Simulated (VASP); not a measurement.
# Si3Ge (P1) in VASP: relaxation of cell and atoms with PBE

Aim: the relaxation of cell and atoms of Si3Ge with PBE.

All numbers are computed with VASP 6.6.1; they aren't measurements. Logs are shortened: lines on timing, memory, paths and dates and some standing lists are left out, and cuts for length are marked.

### 1 Starting point

The typed cell holds 8 atoms: a = 5.587 Å, b = 5.597 Å, c = 5.476 Å, α = 92.12°, β = 87.53°, γ = 90.25°.

The cell was built by a generator and needn't be a form met in nature.

### 2 Relaxation of cell and atoms, PBE

File INCAR:

```
ALGO = Fast ; EDIFF = 1E-5
EDIFFG = -0.03 ; ENCUT = 520
GGA = PE ; IBRION = 2
ISIF = 3 ; ISMEAR = 0
ISYM = 0 ; KPAR = 2
LASPH = T ; LCHARG = F
LREAL = Auto ; LWAVE = F
NELM = 80 ; NSW = 110
PREC = Normal ; SIGMA = 0.15
```

File KPOINTS:

```
k-points
0
Gamma
  4 4 4
```

File POSCAR:

```
Si3Ge
1.0
    3.9573773700      2.1783835500      3.2869943700
   -3.9650220400      2.3635798900      3.1653154600
    0.1565624200     -4.4621480000      3.1696759800
Si Ge
6 2
Direct
    0.6204943300      0.1012490400      0.6185354300
    0.3626769200      0.3644167900      0.8745775300
    0.8630652600      0.3732470600      0.3799176800
    0.3818110800      0.8873433100      0.3781482700
    0.1282547500      0.6143233400      0.6073299700
    0.6090187000      0.6285786700      0.1163138000
    0.8512994100      0.8884809200      0.9000346100
    0.1300743800      0.1630324600      0.1351605200
```

Potentials or basis: VASP PAW PBE potentials, release 64 (Si, Ge_d).

Launch:

```
> cat potpaw_PBE.64/Si/POTCAR potpaw_PBE.64/Ge_d/POTCAR > POTCAR
> mpirun -np 2 vasp_std > vasp.out
```

OUTCAR:

```text
EDIFF = 1E-5
   EDIFFG = -0.03
   ENCUT = 520
   GGA = PE
   IBRION = 2
   ISIF = 3
   ISMEAR = 0
   ISYM = 0
   LASPH = T
   LREAL = Auto
   NELM = 80
   NSW = 110
   PREC = Normal

 ion  position               nearest neighbor table
   1  0.620  0.101  0.619-   4 2.23   7 2.40   3 2.42   2 2.43
   2  0.363  0.364  0.875-   8 2.22   6 2.41   1 2.43   5 2.48
   3  0.863  0.373  0.380-   8 2.27   5 2.36   1 2.42   6 2.55
   4  0.382  0.887  0.378-   1 2.23   6 2.34   5 2.43   8 2.54
   5  0.128  0.614  0.607-   3 2.36   4 2.43   2 2.48   7 2.63
   6  0.609  0.629  0.116-   7 2.31   4 2.34   2 2.41   3 2.55
   7  0.851  0.888  0.900-   6 2.31   1 2.40   8 2.54   5 2.63
   8  0.130  0.163  0.135-   2 2.22   3 2.27   7 2.54   4 2.54

IMPORTANT INFORMATION: All symmetrisations will be switched off!
NOSYMM: (Re-)initialisation of all symmetry stuff for point group C_1.

----------------------------------------------------------------------------------------

                                     Primitive cell

  volume of cell :     170.9382

  direct lattice vectors                    reciprocal lattice vectors
     3.957377370  2.178383550  3.286994370     0.126454416  0.076421804  0.101337611
    -3.965022040  2.363579890  3.165315460    -0.126196644  0.070370375  0.105298043
     0.156562420 -4.462148000  3.169675980    -0.005111805 -0.149523951  0.105248083

  length of vectors
     5.586637855  5.597064555  5.475593336     0.179165629  0.178788312  0.182922665

  position of ions in fractional coordinates (direct lattice)
     0.620494330  0.101249040  0.618535430
     0.362676920  0.364416790  0.874577530
     0.863065260  0.373247060  0.379917680
     0.381811080  0.887343310  0.378148270
     0.128254750  0.614323340  0.607329970
     0.609018700  0.628578670  0.116313800
     0.851299410  0.888480920  0.900034610
     0.130074380  0.163032460  0.135160520

  ion indices of the primitive-cell ions
   primitive index   ion index
                 1           1
                 2           2
                 3           3
                 4           4
                 5           5
                 6           6
                 7           7
                 8           8

----------------------------------------------------------------------------------------

 KPOINTS: k-points

Automatic generation of k-mesh.
 Grid dimensions read from file:
 generate k-points for:    4    4    4

 Generating k-lattice:

  Cartesian coordinates                     Fractional coordinates (reciprocal lattice)
     0.031613604  0.019105451  0.025334403     0.250000000  0.000000000 -0.000000000
    -0.031549161  0.017592594  0.026324511     0.000000000  0.250000000 -0.000000000
    -0.001277951 -0.037380988  0.026312021     0.000000000 -0.000000000  0.250000000

  Length of vectors
     0.044791407  0.044697078  0.045730666

  Shift w.r.t. Gamma in fractional coordinates (k-lattice)
     0.000000000  0.000000000  0.000000000

 Subroutine IBZKPT returns following result:
 ===========================================

 Found     36 irreducible k-points:

 Following reciprocal coordinates:
            Coordinates               Weight
  0.000000  0.000000  0.000000      1.000000
  0.250000  0.000000  0.000000      2.000000
  0.500000  0.000000  0.000000      1.000000
  0.000000  0.250000 -0.000000      2.000000
  0.250000  0.250000 -0.000000      2.000000
  0.500000  0.250000 -0.000000      2.000000
[... 16 lines left out ...]
  0.000000 -0.250000  0.250000      2.000000
  0.250000 -0.250000  0.250000      2.000000
 [... further k-points ...]
   k-points           NKPTS =     36   k-points in BZ     NKDIM =     36   number of bands    NBANDS=     31
   number of dos      NEDOS =    301   number of ions     NIONS =      8
   total plane-waves  NPLWV =  32768
   dimension x,y,z NGX =    32 NGY =   32 NGZ =   32
   dimension x,y,z NGXF=    64 NGYF=   64 NGZF=   64
   ions per type =               6   2
   NGX,Y,Z   is equivalent  to a cutoff of   9.52,  9.50,  9.72 a.u.
   NGXF,Y,Z  is equivalent  to a cutoff of  19.04, 19.01, 19.43 a.u.
 SYSTEM =  unknown system
   PREC   = normal    normal or accurate (medium, high low for compatibility)
   ISTART =      0    job   : 0-new  1-cont  2-samecut
   ICHARG =      2    charge: 1-file 2-atom 10-const
   ISPIN  =      1    spin polarized calculation?
   LNONCOLLINEAR =      F non collinear calculations
   LSORBIT =      F    spin-orbit coupling
   LASPH  =      T    aspherical Exc in radial PAW
   ENCUT  =  520.0 eV  38.22 Ry    6.18 a.u.  10.39 10.41 10.18*2*pi/ulx,y,z
   NELM   =     80;   NELMIN=  2; NELMDL= -5     # of ELM steps
   EDIFF  = 0.1E-04   stopping-criterion for ELM
   LREAL  =      T    real-space projection
   EDIFFG = -.3E-01   stopping-criterion for IOM
   NSW    =    110    number of steps for IOM
   IBRION =      2    ionic relax: 0-MD 1-quasi-New 2-CG
   NFREE  =      1    steps in history (QN), initial steepest desc. (CG)
   ISIF   =      3    stress and relaxation
   ISYM   =      0    0-nonsym 1-usesym 2-fastsym
   POTIM  = 0.5000    time-step for ionic-motion
   TEBEG  =    0.0;   TEEND  =   0.0 temperature during run
   PSTRESS=    0.0 pullay stress
   NELECT =      52.0000    total number of electrons
   NUPDOWN=      -1.0000    fix difference up-down
   EMIN   =  10.00;   EMAX   =-10.00  energy-range for DOS
   EFERMI =   0.00;   METHOD = LEGACY
   ISMEAR =     0;   SIGMA  =   0.15  broadening in eV -4-tet -1-fermi 0-gaus
   EFERMI_NEDOS =   21; number of points for ismear=-14 and -15
   IALGO  =     68    algorithm
   IMIX   =      4    mixing-type and parameters
     AMIX     =   0.40;   BMIX     =  1.00
     AMIX_MAG =   1.60;   BMIX_MAG =  1.00
  volume/ion in A,a.u.               =      21.37       144.19
  Fermi-wavevector in a.u.,A,eV,Ry     =   1.101023  2.080631 16.493674  1.212251
  Thomas-Fermi vector in A             =   2.237443
   LORBIT       =      0    0 simple, 1 ext, 2 COOP (PROOUT), +10 PAW based schemes
   GGA     = PE    functional components
   LHFCALC =     F    Hartree Fock is set to
   AEXX    =    0.0000 exact exchange contribution
   IVDW    =     0    specifies the selected vdW correction
   LEPSILON=     F    determine dielectric tensor
   LRPA    =     F    only Hartree local field effects (RPA)
 conjugate gradient relaxation of ions
 non-spin polarized calculation
 RMM-DIIS sequential band-by-band and
 Gauss-broadening in eV      SIGMA  =   0.15
  energy-cutoff  :      520.00
  volume of cell :      170.94
 maximum number of plane-waves:      4620
   NGX = 21   NGY = 21   NGZ = 21

--------------------------------------- Ionic step        1  -------------------------------------------

 number of electron      51.9999971 magnetization

 Free energy of the ion-electron system (eV)
  ---------------------------------------------------
  ext. energy  EPLUGINS =         0.00000000
  ---------------------------------------------------
  free energy    TOTEN  =       -40.44942991 eV

  energy without entropy =      -40.44723201  energy(sigma->0) =      -40.44833096

------------------------ aborting loop because EDIFF is reached ----------------------------------------

  FORCE on cell =-STRESS in cart. coord.  units (eV):
  Direction    XX          YY          ZZ          XY          YZ          ZX
  --------------------------------------------------------------------------------------
  -------------------------------------------------------------------------------------
  Total       -3.0145509      3.9535207      1.0185393      4.1177899      0.6624682     -2.0400604
  in kB      -28.2549221     37.0557415      9.5466124     38.5954112      6.2092129    -19.1211722
  external PRESSURE =       6.1158106 kB  Pullay stress =       0.0000000 kB
[... 107 lines left out ...]
  FREE ENERGIE OF THE ION-ELECTRON SYSTEM (eV)
  ---------------------------------------------------
  free  energy   TOTEN  =       -41.2488078089 eV

  energy  without entropy=      -41.2460366706  energy(sigma->0) =      -41.24742224

[... ionic steps 4 to 15 ...]

--------------------------------------- Ionic step       16  -------------------------------------------

 number of electron      51.9999988 magnetization

------------------------ aborting loop because EDIFF is reached ----------------------------------------

  FORCE on cell =-STRESS in cart. coord.  units (eV):
  Direction    XX          YY          ZZ          XY          YZ          ZX
  --------------------------------------------------------------------------------------
  -------------------------------------------------------------------------------------
  Total       -0.0777436     -0.1017416      0.0194083     -0.1122864      0.0412036      0.1133841
  in kB       -0.7342288     -0.9608710      0.1832966     -1.0604585      0.3891359      1.0708253
  external PRESSURE =      -0.5039344 kB  Pullay stress =       0.0000000 kB
[... 69 lines left out ...]
  energy  without entropy=      -41.4619513725  energy(sigma->0) =      -41.46224162

--------------------------------------- Ionic step       18  -------------------------------------------

 number of electron      51.9999991 magnetization

 Free energy of the ion-electron system (eV)
  ---------------------------------------------------
  ext. energy  EPLUGINS =         0.00000000
  ---------------------------------------------------
  free energy    TOTEN  =       -41.46284767 eV

  energy without entropy =      -41.46226437  energy(sigma->0) =      -41.46255602

 E-fermi :   5.5788     XC(G=0):  -9.4514

 val. band max:        5.3475209156   @ k =   0.0000   0.0000   0.0000
 cond. band min:       5.7846139103   @ k =   0.0000   0.0000   0.0000
 fundamental gap:      0.4370929947
 Fermi energy:         5.5787604891

 k-point     1 :       0.0000    0.0000    0.0000
  band No.  band energies     occupation
      1     -18.9763      2.00000
      2     -18.8924      2.00000
      3     -18.8922      2.00000
      4     -18.8530      2.00000
      5     -18.8527      2.00000
      6     -18.8373      2.00000
[... 805 lines left out ...]
     30       6.9925      0.00000
     31       8.8527      0.00000

 [... further k-points ...]

------------------------ aborting loop because EDIFF is reached ----------------------------------------

  FORCE on cell =-STRESS in cart. coord.  units (eV):
  Direction    XX          YY          ZZ          XY          YZ          ZX
  --------------------------------------------------------------------------------------
  -------------------------------------------------------------------------------------
  Total       -0.1262345     -0.1079598     -0.1178594      0.0146419      0.0140838      0.0078815
  in kB       -1.1929761     -1.0202713     -1.1138277      0.1383729      0.1330990      0.0744838
  external PRESSURE =      -1.1090250 kB  Pullay stress =       0.0000000 kB
[... 23 lines left out ...]
  FREE ENERGIE OF THE ION-ELECTRON SYSTEM (eV)
  ---------------------------------------------------
  free  energy   TOTEN  =       -41.4628476691 eV

  energy  without entropy=      -41.4622643713  energy(sigma->0) =      -41.46255602

 reached required accuracy - stopping structural energy minimisation
```

Wall time 2.6 min (2 MPI ranks of Intel Xeon 6975P-C (Granite Rapids), shared host); peak memory 0.26 GiB.

Results:

```yaml
Free_energy: -41.4628 eV
Relaxed_volume: 21.19 Å³/atom
Relaxed_cell: a = 5.534 Å, b = 5.535 Å, c = 5.534 Å, α = 90.03°, β = 90.02°, γ = 90.03°
Space_group_after_relaxing_to_0.05_Å: R-3m (No. 166)
Energy_gained_by_relaxing: 126.7 meV/atom
Ionic_steps: 18
Pressure_after_relaxing: -0.1 GPa
Largest_force_after_relaxing: 0.026 eV/Å
Band_gap_on_the_k_mesh: 0.44 eV, direct
```

Forces on the atoms (eV/Å):
```
Si   0.016 -0.010  0.003
Si  -0.024  0.002  0.004
Si   0.014  0.018  0.012
Si  -0.002 -0.004  0.003
Si   0.005  0.005 -0.002
Si  -0.010 -0.004  0.000
Ge  -0.007 -0.004 -0.004
Ge   0.007 -0.004 -0.015
```

Step by step:
| step | energy change (eV) | largest force (eV/Å) | pressure (GPa) | volume (Å³) |
| --- | --- | --- | --- | --- |
| 1 | 0.0000 | 2.7822 | 0.61 | 170.94 |
| 2 | -0.7639 | 1.3250 | -1.41 | 172.75 |
| 3 | -0.7994 | 1.3403 | -1.43 | 172.45 |
| 4 | -0.9657 | 0.4434 | 0.35 | 168.14 |
| 5 | -0.9657 | 0.4393 | 0.47 | 168.17 |
| 6 | -0.9872 | 0.2081 | -0.08 | 169.18 |
| 7 | -0.9882 | 0.2141 | -0.22 | 169.45 |
| 8 | -0.9944 | 0.1711 | 0.00 | 168.95 |
| 9 | -0.9960 | 0.2645 | 0.43 | 168.18 |
| 10 | -0.9966 | 0.2381 | 0.25 | 168.43 |
| 11 | -1.0013 | 0.1530 | 0.30 | 168.63 |
| 12 | -1.0052 | 0.1358 | 0.39 | 168.89 |
| 13 | -1.0045 | 0.2805 | 0.42 | 169.43 |
| 14 | -1.0063 | 0.1982 | 0.01 | 169.15 |
| 15 | -1.0100 | 0.1528 | 0.05 | 169.38 |
| 16 | -1.0117 | 0.1116 | -0.05 | 169.65 |
| 17 | -1.0131 | 0.0494 | -0.17 | 169.57 |
| 18 | -1.0134 | 0.0260 | -0.11 | 169.53 |

Final structure:
```
Si Ge
1.0
     3.91501    2.25910    3.19358
    -3.91492    2.26138    3.19378
    -0.00004   -4.51903    3.19423
Si Ge
6 2
Cartesian
  1.8980 -1.1347 4.3713
  -0.0389 -2.2413 5.1908
  1.8981 1.0983 5.1836
  -1.9675 1.1004 5.1882
  -1.9741 -1.1312 4.3677
  -0.0350 2.2203 4.3733
  -0.0358 -0.0131 8.3518
  -0.0342 -0.0119 1.2275
```

A second look at the settings:

The output of the VASP run above holds a warning:

```
You have a (more or less) 'small supercell' and for smaller cells
it is recommended to use the reciprocal-space projection scheme!
The real-space optimization is not efficient for small cells and it
is also less accurate ...
Therefore, set LREAL=.FALSE. in the INCAR file.
```

LREAL = Auto evaluates the projectors on a real-space grid. That approximation is meant to save time in large cells, and LREAL = .FALSE. avoids its error.

The run was repeated with this line in the INCAR, all else as before:

```
LREAL = .FALSE.
```

The warning no longer appears.

|  | first run | second run |
| --- | --- | --- |
| energy per atom, σ → 0 (eV) | -5.1828 | -5.1827 |
| relaxed volume per atom (Å³) | 21.19 | 21.15 |
| relaxed length of the first cell vector (Å) | 5.534 | 5.531 |
| relaxed length of the second cell vector (Å) | 5.535 | 5.531 |
| relaxed length of the third cell vector (Å) | 5.534 | 5.530 |
| gap on the k mesh (eV) | 0.44 | 0.44 |

Here the values hardly move, which could only be known by checking.

Both runs used VASP 6.6.1, the later one in a build with local bug fixes. The second took 8.7 min on one core of an Intel Xeon 6975P-C, on a shared host.
